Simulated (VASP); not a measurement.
The system is SnTe.

```
Sn Te
1.0
     0.00000    3.09287    3.09287
     3.09287    0.00000    3.09287
     3.09287    3.09287    0.00000
Sn Te
1 1
Direct
  0.00000 0.00000 0.00000
  0.50000 0.50000 0.50000
```

| Quantity | Value |
| --- | --- |
| Program | VASP 6.6.1 |
| Task | relaxation of cell and atoms |
| Functional | PBE |
| Potentials or basis | VASP PAW PBE potentials, recommended |
| Cutoff | 200 eV |
| k mesh | 8 × 8 × 8 |
| Occupations | gaussian, width 0.02 eV |
| Spin | no spin polarisation |

At the start: pressure -3.0 GPa; volume 29.59 Å³/atom.

How do energy, volume and symmetry change on relaxing?

After 4 steps the energy has fallen by 6.8 meV/atom and the volume is 28.86 Å³/atom (-2.4 %); space group Fm-3m (No. 225).

Step by step:
| step | energy change (eV) | largest force (eV/Å) | pressure (GPa) | volume (Å³) |
| --- | --- | --- | --- | --- |
| 1 | 0.0000 | 0.0000 | -3.01 | 59.17 |
| 2 | 0.0549 | 0.0000 | 7.00 | 54.54 |
| 3 | -0.0136 | 0.0000 | -0.05 | 57.75 |
| 4 | -0.0136 | 0.0000 | 0.01 | 57.72 |

Final structure:
```yaml
crystal:
  lattice:
    - [0.00000, 3.06744, 3.06744]
    - [3.06744, 0.00000, 3.06744]
    - [3.06744, 3.06744, 0.00000]
  atoms:
    - { symbol: Sn, position: [0.00000, 0.00000, 0.00000] }
    - { symbol: Te, position: [0.50000, 0.50000, 0.50000] }
```

Run time: the PBE cell relaxation behind this (2 atoms in its input) took 19 s on one MPI rank of Intel Xeon 6975P-C (Granite Rapids). Launch command: `mpirun -np 1 vasp_std > vasp.out`. The host was shared, so the time is rough.

Checking the settings:

There is a fault in the input of the VASP run above. ENCUT = 200 eV lies below the default cutoff (ENMAX) of the Sn_d potential. An incomplete basis shows most in the stress, where it acts as a false pressure (Pulay stress), and so also in a relaxed cell. The usual choice for stresses is about 1.3 times the largest ENMAX.

The run was repeated with this line in the INCAR, and nothing else changed:

```
ENCUT = 320
```

|  | first run | second run |
| --- | --- | --- |
| relaxed volume per atom (Å³) | 28.86 | 32.81 |
| relaxed length of the first cell vector (Å) | 4.338 | 4.527 |

With the change the relaxed volume per atom grows by 3.95 Å³ (14 %). As far as this setting goes, the second run's values are the better ones. But the second run ends far from its input cell, whose plane waves it kept, so it should be relaxed again from there. The other settings and the input cell are as before, and weren't tested.

Both runs used VASP 6.6.1, the later one in a build with local bug fixes that don't change this comparison. The second took 54 s on one core of an Intel Xeon Platinum 8375C, on a shared host.
